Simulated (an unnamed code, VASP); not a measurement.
**Two plane-wave programs on Gd3Ru**

```xyz
4
Lattice="6.1506 0.0000 0.0000 -3.0753 5.3266 0.0000 0.0000 0.0000 3.0382" Properties=species:S:1:pos:R:3 pbc="T T T"
Gd    3.0753    0.0000    0.0000
Gd   -1.5377    2.6633    0.0000
Gd    1.5377    2.6633    0.0000
Ru    0.0000    0.0000    1.5191
```

Alike in both runs: functional PBE; k mesh 12 × 12 × 16; occupations gaussian, width 0.1 eV; collinear spin.

The unnamed code relaxed the structure, and its values are those at the end. VASP's run is a single point on that final structure, the one shown.

```csv
,VASP,unnamed code
version,VASP 6.6.1,unnamed code
potentials or method,"VASP PAW PBE potentials, release 64 (Gd, Ru_pv)","scalar-relativistic, plane waves, PAW"
plane-wave cutoff (eV),520,420
valence electrons in the cell,68,70
```

```csv
,VASP,unnamed code,unnamed code less VASP
gap on the k mesh at the Fermi level (eV),none,none,-
pressure (GPa),0.1,0.0,-0.07
net moment per atom (μB),5.42,5.42,+0.001
size of the moment on the site where the two differ most (μB),6.98,7.20,+0.214
```

Site moments also hang on the region over which each program counts them. A gap of «none» marks a metal or a gap that the smearing closes. With one functional, cell and mesh, what is left measures potentials, basis and numerics. VASP's potentials hold 68 valence electrons a cell and the unnamed code's 70, so a difference there can come from the potentials and not from the codes. The unnamed code's warnings: given moment on shells.

Spin-orbit coupling is off throughout. Noted on VASP's run: too few bands were computed for a metal, which may touch its energy and stress.

How long it took:

|  | unnamed code | VASP |
| --- | --- | --- |
| wall time | 9.1 min | not given |
| run on | 1 thread | 4 cores (one MPI rank each) |
| processor | Arm Neoverse V2 | AMD EPYC 9R45 (Zen 5) |
| launch command | `dft run input.yaml --threads 1 --pin off --max-ram 2560MiB --backend cpu --events-out ev --progress --plain --runs-dir out` | `mpirun -np 4 vasp_std > vasp.out` |

Each time is that of a single run on a shared host, so it is rough. The unnamed code's time covers its whole relaxation, of 4 steps. The unnamed code was a development build. These times show the scale of the cost.

Refining the calculation:

There is a warning in the output of the VASP run above:

```
Your highest band is occupied at some k-points! Unless you are
performing a calculation for an insulator or semiconductor, without
unoccupied bands, you have included TOO FEW BANDS!! Please increase
the parameter NBANDS in file INCAR to ensure that the highest band
is unoccupied at all k-points. It is always recommended to include
a few unoccupied bands to accelerate the convergence of
molecular-dynamics runs (even for insulators or semiconductors),
since the presence of unoccupied bands improves wavefunction
prediction and helps to suppress 'band-crossings'.
```

With 46 bands the highest one wasn't always empty. A run without an empty band can't tell whether further states should be occupied, and if they should, its results are off.

The run was repeated with this line in the INCAR, and nothing else changed:

```
NBANDS = 65
```

The warning no longer appears.

|  | first run | second run |
| --- | --- | --- |
| size of the cell's net moment (μB) | 21.68 | 21.69 |

Here the values hardly move, which could only be known by checking.

Both runs used VASP 6.6.1, the later one in a build with local bug fixes.
